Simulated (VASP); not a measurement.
# How thick must a slab of Ru(0001) be?, part 6 of 7 (continued)

How many layers does a slab of Ru(0001) need before surface energy, work function and relaxation settle?

VASP 6.6.1; PBE; plane waves and PAW (Ru).

So far. Step 16 (Surface relaxation, layers 10): The run ended after 9 ionic steps, 0.077 eV below its first step, once the forces on the free atoms met EDIFFG = -0.01. Step 17 (The vacuum level, layers 10): The vacuum level lies 4.96 eV above the Fermi level at the upper face; both faces agree, as the slab has next to no dipole.

## (19) The vacuum level, layers 11

Changes to INCAR since step 18:

```diff
@@ -16,7 +16,6 @@
 KPAR = 4
-IBRION = 2
-NSW = 50
-ISIF = 2
-EDIFFG = -0.01
-POTIM = 0.4
-MAXMIX = 40
+IDIPOL = 3
+LDIPOL = .TRUE.
+DIPOL = 0.5 0.5 0.5
+LVHAR = .TRUE.
+LVACPOTAV = .TRUE.
```

Input file POSCAR:

```
Ru
1.0
    2.7165857857      0.0000000000      0.0000000000
    1.3582928928      2.3526323020      0.0000000000
    0.0000000000      0.0000000000     36.3725439710
Ru
11
Direct
    0.0000000000      0.0000000000      0.2076742480
    0.6666666700      0.6666666700      0.2641598254
    0.0000000000      0.0000000000      0.3230271086
    0.6666666700      0.6666666700      0.3823678313
    0.0000000000      0.0000000000      0.4411776273
    0.6666666700      0.6666666700      0.5000000000
    0.0000000000      0.0000000000      0.5588223727
    0.6666666700      0.6666666700      0.6176321687
    0.0000000000      0.0000000000      0.6769728914
    0.6666666700      0.6666666700      0.7358401746
    0.0000000000      0.0000000000      0.7923257520
```

KPOINTS is that of step 18.

Run with:

```
$ mpirun -np 4 vasp_std
```

The log of the run:

```text
[... set-up lines as in an earlier step ...]
 entering main loop
       N       E                     dE             d eps       ncg     rms          rms(c)
DAV:   1     0.418239314904E+03    0.41824E+03   -0.31459E+04  3034   0.996E+02
DAV:   2    -0.734583635913E+02   -0.49170E+03   -0.45991E+03  3310   0.260E+02
DAV:   3    -0.105442668180E+03   -0.31984E+02   -0.30078E+02  4478   0.563E+01
DAV:   4    -0.107214432470E+03   -0.17718E+01   -0.17060E+01  3948   0.121E+01
[...]
RMM:  37    -0.997221532752E+02   -0.47336E-05   -0.50157E-07  1628   0.192E-03    0.141E-03
RMM:  38    -0.997221554105E+02   -0.21353E-05   -0.30733E-07  1219   0.151E-03    0.192E-03
RMM:  39    -0.997221561849E+02   -0.77440E-06   -0.13605E-07   946   0.120E-03
 [... a notice as in an earlier step ...]

   1 F= -.99722156E+02 E0= -.99721035E+02  d E =-.336337E-02
```

Elapsed: 2.9 min, on 4 MPI ranks; peak memory 0.84 GiB.

Parts of OUTCAR (step 19):

```text
  Total       -3.9071407     -3.9071407     -0.6996752      0.0000000      0.0000000     -0.0000000
  in kB      -26.9288916    -26.9288916     -4.8223187      0.0000000      0.0000000     -0.0000000
  external PRESSURE =     -19.5600340 kB  Pullay stress =       0.0000000 kB

 POSITION                                       TOTAL-FORCE (eV/Angst)
 -----------------------------------------------------------------------------------
      0.00000      0.00000      7.55364        -0.000000      0.000000      0.005498
      2.71659      1.56842      9.60816        -0.000000      0.000000      0.002524
      0.00000      0.00000     11.74932        -0.000000     -0.000000      0.002963
      2.71659      1.56842     13.90769        -0.000000     -0.000000      0.003198
      0.00000      0.00000     16.04675        -0.000000     -0.000000      0.001006
      2.71659      1.56842     18.18627        -0.000000     -0.000000      0.000000
      0.00000      0.00000     20.32579        -0.000000     -0.000000     -0.001006
      2.71659      1.56842     22.46485        -0.000000     -0.000000     -0.003198
      0.00000      0.00000     24.62323        -0.000000     -0.000000     -0.002963
      2.71659      1.56842     26.76438         0.000000      0.000000     -0.002524
      0.00000      0.00000     28.81890         0.000000      0.000000     -0.005498
 -----------------------------------------------------------------------------------
    total drift:                               -0.000003     -0.000002     -0.000000

  FREE ENERGIE OF THE ION-ELECTRON SYSTEM (eV)
  ---------------------------------------------------
  free  energy   TOTEN  =       -99.7221561849 eV

  energy  without entropy=      -99.7187928160  energy(sigma->0) =      -99.72103506

[... 2 parts as in an earlier step ...]

[... 1 further part left out ...]
[key lines of the parts left out:]
E-fermi :   6.3272
```

The planar average of the electrostatic potential oscillates, so the rows of the table below give means over windows of 2.16 Å about each position, cut where the curve ends. Its maxima inside the range that stand out by 2 % of the span (Å: eV): 8.5: -3.09, 10.7: -1.83, 12.8: -1.54, 15.0: -1.79, 17.2: -1.90, 19.2: -1.90, 21.4: -1.79, 23.5: -1.54, 25.7: -1.83, 27.8: -3.09. Its minima: 7.6: -21.3, 9.7: -21.8, 11.7: -21.6, 13.9: -21.6, 16.0: -21.7, 18.2: -21.7, 20.3: -21.7, 22.5: -21.6, 24.7: -21.6, 26.7: -21.8, 28.8: -21.3.

Zero at the Fermi level. Planar average of the electrostatic potential against height; means over each step:

```csv
height (Å),planar average of the electrostatic potential (eV)
1.08,4.97
3.24,4.97
5.40,4.22
7.56,-12.0
9.72,-12.6
11.88,-12.3
14.04,-12.3
16.20,-12.3
18.36,-12.3
20.52,-12.3
22.68,-12.3
24.84,-12.3
27.00,-12.8
29.16,-10.9
31.32,4.65
33.48,4.97
35.64,4.97
```

The vacuum level lies 4.97 eV above the Fermi level at the upper face; both faces agree, as the slab has next to no dipole.

The program found no field-free point at its default tolerance, but its printed level agrees with the flat part of the planar average.

## (20) Relaxing the slab, layers 12

System of this step: Ru(0001). The cell holds 12 atoms: 12 Ru. Its edges and angles: a = 2.717 Å, b = 2.717 Å, c = 38.510 Å, α = 90.0°, β = 90.0°, γ = 60.0°. It derives from Ru. 12 layers of hcp Ru, cut at this functional's lattice. Vacuum lies along c.

Input file INCAR:

```
SYSTEM = Ru
PREC = Normal
ENCUT = 320
EDIFF = 1E-06
NELM = 120
ISMEAR = 1
SIGMA = 0.15
LREAL = .FALSE.
ALGO = Fast
GGA = PE
NBANDS = 60
LASPH = .TRUE.
LORBIT = 11
LWAVE = .FALSE.
LCHARG = .FALSE.
KPAR = 4
IBRION = 2
NSW = 50
ISIF = 2
EDIFFG = -0.01
POTIM = 0.4
MAXMIX = 40
```

Input file POSCAR:

```
Ru
1.0
    2.7165857857      0.0000000000      0.0000000000
    1.3582928928      2.3526323020      0.0000000000
    0.0000000000      0.0000000000     38.5097983681
Ru
12
Direct
    0.6666666700      0.6666666700      0.1947556300
    0.0000000000      0.0000000000      0.2502546100
    0.6666666700      0.6666666700      0.3057535800
    0.0000000000      0.0000000000      0.3612525600
    0.6666666700      0.6666666700      0.4167515400
    0.0000000000      0.0000000000      0.4722505100
    0.6666666700      0.6666666700      0.5277494900
    0.0000000000      0.0000000000      0.5832484600
    0.6666666700      0.6666666700      0.6387474400
    0.0000000000      0.0000000000      0.6942464200
    0.6666666700      0.6666666700      0.7497453900
    0.0000000000      0.0000000000      0.8052443700
```

KPOINTS is that of step 19.

Run with:

```
$ mpirun -np 4 vasp_std
```

The log of the run:

```text
[banner, memory and clock lines left out]
running    4 mpi-ranks, on    1 nodes
[...]
LDA part: xc-table for (Slater+PW92), standard interpolation
 POSCAR, INCAR and KPOINTS ok, starting setup
[...]
entering main loop
       N       E                     dE             d eps       ncg     rms          rms(c)
DAV:   1     0.458452591406E+03    0.45845E+03   -0.34140E+04  3304   0.100E+03
DAV:   2    -0.782139469278E+02   -0.53667E+03   -0.49998E+03  3544   0.262E+02
DAV:   3    -0.114914523100E+03   -0.36701E+02   -0.34402E+02  4884   0.569E+01
DAV:   4    -0.117061428021E+03   -0.21469E+01   -0.20125E+01  4304   0.124E+01
[...]
RMM:  35    -0.108895398135E+03   -0.25193E-05    0.42614E-06  1715   0.150E-03    0.707E-04
RMM:  36    -0.108895400093E+03   -0.19574E-05    0.47093E-06   996   0.994E-04    0.671E-04
RMM:  37    -0.108895400437E+03   -0.34413E-06    0.27335E-06   989   0.959E-04
   1 F= -.10889540E+03 E0= -.10889149E+03  d E =-.108895E+03
[... from here on, the cycles between the ionic steps are left out ...]
   2 F= -.10895478E+03 E0= -.10895181E+03  d E =-.593760E-01
   3 F= -.10896193E+03 E0= -.10895951E+03  d E =-.665340E-01
   4 F= -.10896502E+03 E0= -.10896239E+03  d E =-.308887E-02
   5 F= -.10896580E+03 E0= -.10896302E+03  d E =-.386548E-02
   6 F= -.10896642E+03 E0= -.10896362E+03  d E =-.616921E-03
   7 F= -.10896657E+03 E0= -.10896377E+03  d E =-.773523E-03
   8 F= -.10896658E+03 E0= -.10896377E+03  d E =-.776305E-03
   9 F= -.10896672E+03 E0= -.10896388E+03  d E =-.142041E-03
 trial-energy change:   -0.000142  1 .order   -0.000137   -0.000241   -0.000033
 step:   1.6572(harm=  1.6897)  dis= 0.00304  next Energy=  -108.966721 (dE=-0.144E-03)
 reached required accuracy - stopping structural energy minimisation
```

Wall time 8.5 min (4 MPI ranks); peak memory 0.94 GiB.

OUTCAR, selected parts (step 20):

```text
  Total       -3.9541084     -3.9541084     -0.5899558      0.0000000      0.0000000      0.0000000
  in kB      -25.7401117    -25.7401117     -3.8404434      0.0000000      0.0000000      0.0000000
  external PRESSURE =     -18.4402223 kB  Pullay stress =       0.0000000 kB

 POSITION                                       TOTAL-FORCE (eV/Angst)
 -----------------------------------------------------------------------------------
      2.71659      1.56842      7.55458         0.000000      0.000000      0.002729
      0.00000      0.00000      9.60658         0.000000      0.000000      0.000389
      2.71659      1.56842     11.75044        -0.000000     -0.000000      0.000203
      0.00000      0.00000     13.90666        -0.000000     -0.000000      0.003782
      2.71659      1.56842     16.04420         0.000000     -0.000000     -0.006559
      0.00000      0.00000     18.18215         0.000000     -0.000000     -0.002403
      2.71659      1.56842     20.32765        -0.000000      0.000000      0.002403
      0.00000      0.00000     22.46560        -0.000000     -0.000000      0.006559
      2.71659      1.56842     24.60314         0.000000      0.000000     -0.003782
      2.71659      0.00000     26.75936         0.000000      0.000000     -0.000203
      2.71659      1.56842     28.90322        -0.000000     -0.000000     -0.000389
      0.00000      0.00000     30.95521        -0.000000     -0.000000     -0.002729
 -----------------------------------------------------------------------------------
    total drift:                               -0.000004     -0.000002      0.000000

  FREE ENERGIE OF THE ION-ELECTRON SYSTEM (eV)
  ---------------------------------------------------
  free  energy   TOTEN  =      -108.9667182970 eV

  energy  without entropy=     -108.9582054550  energy(sigma->0) =     -108.96388068

[... 1 part as in an earlier step ...]

[... 3 further parts left out ...]
[key lines of the parts left out:]
E-fermi :   6.6615
```

The run ended after 9 ionic steps, 0.071 eV below its first step, once the forces on the free atoms met EDIFFG = -0.01.

## (21) The vacuum level, layers 12

Changes to INCAR since step 20:

```diff
@@ -16,7 +16,6 @@
 KPAR = 4
-IBRION = 2
-NSW = 50
-ISIF = 2
-EDIFFG = -0.01
-POTIM = 0.4
-MAXMIX = 40
+IDIPOL = 3
+LDIPOL = .TRUE.
+DIPOL = 0.5 0.5 0.5
+LVHAR = .TRUE.
+LVACPOTAV = .TRUE.
```

Input file POSCAR:

```
Ru
1.0
    2.7165857857      0.0000000000      0.0000000000
    1.3582928928      2.3526323020      0.0000000000
    0.0000000000      0.0000000000     38.5097983681
Ru
12
Direct
    0.6666666700      0.6666666700      0.1961730244
    0.0000000000      0.0000000000      0.2494581268
    0.6666666700      0.6666666700      0.3051286120
    0.0000000000      0.0000000000      0.3611200081
    0.6666666700      0.6666666700      0.4166264257
    0.0000000000      0.0000000000      0.4721433463
    0.6666666700      0.6666666700      0.5278566537
    0.0000000000      0.0000000000      0.5833735743
    0.6666666700      0.6666666700      0.6388799919
    0.0000000000      0.0000000000      0.6948713880
    0.6666666700      0.6666666700      0.7505418732
    0.0000000000      0.0000000000      0.8038269756
```

KPOINTS is that of step 20.

Run with:

```
$ mpirun -np 4 vasp_std
```

The log of the run:

```text
[... set-up lines as in an earlier step ...]
 entering main loop
       N       E                     dE             d eps       ncg     rms          rms(c)
DAV:   1     0.460383763307E+03    0.46038E+03   -0.34167E+04  3304   0.100E+03
DAV:   2    -0.783416516507E+02   -0.53873E+03   -0.50143E+03  3556   0.262E+02
DAV:   3    -0.114991942537E+03   -0.36650E+02   -0.34433E+02  4840   0.571E+01
DAV:   4    -0.117111924856E+03   -0.21200E+01   -0.19959E+01  4296   0.125E+01
[...]
RMM:  36    -0.108966551271E+03   -0.14541E-05   -0.69200E-06   758   0.986E-04    0.933E-04
RMM:  37    -0.108966552758E+03   -0.14874E-05   -0.44631E-06  1016   0.110E-03    0.565E-04
RMM:  38    -0.108966553050E+03   -0.29174E-06   -0.24313E-06   644   0.884E-04
 [... a notice as in an earlier step ...]

   1 F= -.10896655E+03 E0= -.10896380E+03  d E =-.825047E-02
```

Wall time 3.3 min (4 MPI ranks); peak memory 0.89 GiB; 13 min of CPU time.

Parts of OUTCAR (step 21):

```text
  Total       -3.9573689     -3.9573689     -0.5732671      0.0000000      0.0000000     -0.0000000
  in kB      -25.7613367    -25.7613367     -3.7318042      0.0000000      0.0000000     -0.0000000
  external PRESSURE =     -18.4181592 kB  Pullay stress =       0.0000000 kB

 POSITION                                       TOTAL-FORCE (eV/Angst)
 -----------------------------------------------------------------------------------
      2.71659      1.56842      7.55458         0.000000      0.000000      0.001026
      0.00000      0.00000      9.60658        -0.000000     -0.000000      0.002149
      2.71659      1.56842     11.75044        -0.000000     -0.000000     -0.000446
      0.00000      0.00000     13.90666         0.000000      0.000000      0.004313
      2.71659      1.56842     16.04420        -0.000000     -0.000000     -0.005821
      0.00000      0.00000     18.18215        -0.000000     -0.000000     -0.003993
      2.71659      1.56842     20.32765         0.000000     -0.000000      0.003993
      0.00000      0.00000     22.46560         0.000000     -0.000000      0.005821
      2.71659      1.56842     24.60314        -0.000000     -0.000000     -0.004313
      0.00000      0.00000     26.75936         0.000000     -0.000000      0.000446
      2.71659      1.56842     28.90322         0.000000      0.000000     -0.002149
      0.00000      0.00000     30.95521        -0.000000     -0.000000     -0.001026
 -----------------------------------------------------------------------------------
    total drift:                               -0.000004     -0.000002      0.000000

  FREE ENERGIE OF THE ION-ELECTRON SYSTEM (eV)
  ---------------------------------------------------
  free  energy   TOTEN  =      -108.9665530498 eV

  energy  without entropy=     -108.9583025758  energy(sigma->0) =     -108.96380289

[... 2 parts as in an earlier step ...]

[... 1 further part left out ...]
[key lines of the parts left out:]
E-fermi :   6.6616
```

The planar average of the electrostatic potential oscillates, so the rows of the table below give means over windows of 2.14 Å about each position, cut where the curve ends. Its maxima inside the range that stand out by 2 % of the span (Å: eV): 8.6: -2.98, 10.7: -1.81, 12.8: -1.55, 15.0: -1.77, 17.1: -1.78, 19.3: -1.68, 21.4: -1.78, 23.5: -1.77, 25.7: -1.55, 27.8: -1.81, 30.0: -2.98. Its minima: 7.6: -21.3, 9.6: -21.9, 11.8: -21.7, 13.9: -21.7, 16.0: -21.7, 18.2: -21.7, 20.3: -21.7, 22.5: -21.7, 24.6: -21.7, 26.7: -21.7, 28.9: -21.9, 30.9: -21.3.

Zero at the Fermi level. Planar average of the electrostatic potential against height; means over each step:

```csv
height (Å),planar average of the electrostatic potential (eV)
1.07,4.97
3.21,4.97
5.35,4.32
7.49,-12.0
9.63,-12.7
11.77,-12.4
13.91,-12.4
16.05,-12.4
18.19,-12.4
20.33,-12.4
22.47,-12.4
24.61,-12.4
26.75,-12.4
28.89,-12.7
31.03,-12.0
33.17,4.34
35.31,4.97
37.45,4.97
```

The vacuum level lies 4.97 eV above the Fermi level at the upper face; both faces agree, as the slab has next to no dipole.

The program found no field-free point at its default tolerance, but its printed level agrees with the flat part of the planar average.

## A check: too few bands

The run discussed here is shown in an earlier part, not in this one.

The log of the work-function run of Ru at PBE with 8 atoms has this warning:

```text
|               ----> ADVICE to this user running VASP <----                  |
|     Your highest band is occupied at some k-points! Unless you are          |
|     performing a calculation for an insulator or semiconductor, without     |
|     unoccupied bands, you have included TOO FEW BANDS!! Please increase     |
|     the parameter NBANDS in file INCAR to ensure that the highest band      |
|     is unoccupied at all k-points. It is always recommended to include      |
|     a few unoccupied bands to accelerate the convergence of                 |
|     molecular-dynamics runs (even for insulators or semiconductors),        |
|     since the presence of unoccupied bands improves wavefunction            |
|     prediction and helps to suppress 'band-crossings'.                      |
```

With 40 bands, the top one holds electrons at some k points. With no empty band above it, the run can't tell whether further states should hold some too. If they should, the Fermi level and all that follows from it are off.

The log of the same run has this warning:

```text
|     Did not find any points to average over, which means that no vacuum     |
|     field-free region was found. Please increase the size of  your cell     |
|     in the dimension of the dipole correction to obtain accurate            |
|     workfunction values.                                                    |
```

Levels are measured from the potential in the vacuum, so it has to be flat there. Widening the vacuum shows whether it was wide enough.

The rerun has more bands and has 16 Å more vacuum, with the slab unchanged. Changes to INCAR:

```diff
-NBANDS = 40
+NBANDS = 64
```

The runs of the test:

| run | bands | cell height (Å) | work function, upper face (eV) | wall time |
| --- | --- | --- | --- | --- |
| first run | 40 | 30.0 | 4.956 | 67 s |
| the same again | 40 | 30.0 | 4.956 | 34 s |
| test | 56 | 38.0 | 4.963 | 51 s |
| rerun | 64 | 46.0 | 4.963 | 54 s |

The last step of the series changes these results by at most 0.001 eV, which is about how well the rerun is converged in these settings. The warning on the bands is gone from the rerun's log. The rerun's log still has the warning on the vacuum. The first run was on 4 MPI ranks of AMD EPYC 7R43 (Zen 3), shared host. The new runs used another build of VASP 6.6.1, on 4 MPI ranks of AMD EPYC (Zen 5) in a virtual machine, shared host.

The work function at the upper face goes from 4.956 to 4.963 eV (+0.2 %). The other numbers above are still those of the first settings.

[end of part 6 of 7]

[Lines on the potential files, build, host, timing and source positions are cut from VASP's logs without a mark.]

[Logs are printed without paths, hosts, clocks, repeated set-up lines and the standing remarks that a program may print on its own settings, such as how far it seeks lower states.]

[Hosts, paths, dates, database ids (printed as entryN), source tags and the programs' standing remarks are cut or masked in the printed files.]

[Runs that stopped without an error message from VASP are left out.]

[In band tables of VASP the shares of atoms and orbitals are scaled to a sum of 1 inside the atoms' spheres.]
